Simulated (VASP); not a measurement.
The system is RbTe4.

```
Rb Te
1.0
     4.37573    0.00000    0.00000
     0.00000    4.37573    0.00000
     0.00000    0.00000    9.59680
Rb Te
1 4
Direct
  0.50000 0.50000 0.00000
  0.50000 0.00000 0.68869
  0.00000 0.50000 0.68869
  0.50000 0.00000 0.31131
  0.00000 0.50000 0.31131
```

The cell was built by a generator and needn't be a form met in nature.

| Item | Value |
| --- | --- |
| Program | VASP 6.6.1 |
| Task | relaxation of cell and atoms |
| Functional | PBE |
| Dispersion | D3(BJ) |
| Potentials or basis | VASP PAW PBE potentials, release 64 (Rb_sv, Te) |
| Cutoff | 600 eV |
| k mesh | 8 × 8 × 4 |
| Occupations | gaussian, width 0.1 eV |
| Spin | no spin polarisation |

At the start: pressure -0.2 GPa; volume 36.75 Å³/atom.

Problem. Where does the relaxation end?

Solution. Over 5 steps the energy falls by 3.1 meV/atom and the volume is 36.92 Å³/atom (+0.5 %); space group P4/mmm (No. 123, to 0.05 Å).

Step by step:
| step | energy change (eV) | largest force (eV/Å) | pressure (GPa) | volume (Å³) |
| --- | --- | --- | --- | --- |
| 1 | 0.0000 | 0.0275 | -0.21 | 183.75 |
| 2 | -0.0133 | 0.0090 | 0.35 | 182.45 |
| 3 | -0.0133 | 0.0102 | 0.32 | 182.52 |
| 4 | -0.0155 | 0.0051 | 0.05 | 184.22 |
| 5 | -0.0156 | 0.0043 | -0.01 | 184.59 |

Final structure:
```yaml
crystal:
  lattice:
    - [4.34787, 0.00000, 0.00000]
    - [0.00000, 4.34787, 0.00000]
    - [0.00000, 0.00000, 9.76446]
  atoms:
    - { symbol: Rb, position: [0.50000, 0.50000, 0.00000] }
    - { symbol: Te, position: [0.50000, 0.00000, 0.68890] }
    - { symbol: Te, position: [0.00000, 0.50000, 0.68890] }
    - { symbol: Te, position: [0.50000, 0.00000, 0.31110] }
    - { symbol: Te, position: [0.00000, 0.50000, 0.31110] }
```

Time and hardware: the PBE+D3(BJ) cell relaxation behind this (5 atoms in its input) took 9.2 min on one MPI rank of Intel Xeon Platinum 8488C (Sapphire Rapids). The command was `mpirun -np 1 vasp_std > vasp.out`. The host was shared with other jobs.

A second look at the settings:

The output of the VASP run above holds a warning:

```
Your highest band is occupied at some k-points! Unless you are
performing a calculation for an insulator or semiconductor, without
unoccupied bands, you have included TOO FEW BANDS!! Please increase
the parameter NBANDS in file INCAR to ensure that the highest band
is unoccupied at all k-points. It is always recommended to include
a few unoccupied bands to accelerate the convergence of
molecular-dynamics runs (even for insulators or semiconductors),
since the presence of unoccupied bands improves wavefunction
prediction and helps to suppress 'band-crossings'.
```

With 20 bands the highest one wasn't always empty. A run without an empty band can't tell whether further states should be occupied, and if they should, its results are off.

So the calculation was run again with this line in the INCAR, and nothing else changed:

```
NBANDS = 28
```

The warning no longer appears.

|  | first run | second run |
| --- | --- | --- |
| relaxed volume per atom (Å³) | 36.92 | 36.90 |
| relaxed length of the first cell vector (Å) | 4.348 | 4.348 |
| relaxed length of the third cell vector (Å) | 9.764 | 9.762 |

Here the values hardly move, which could only be known by checking.

Both runs used VASP 6.6.1, the later one in a build with local bug fixes. The second took 6.6 min on one core of an Intel Xeon 6975P-C, on a shared host.
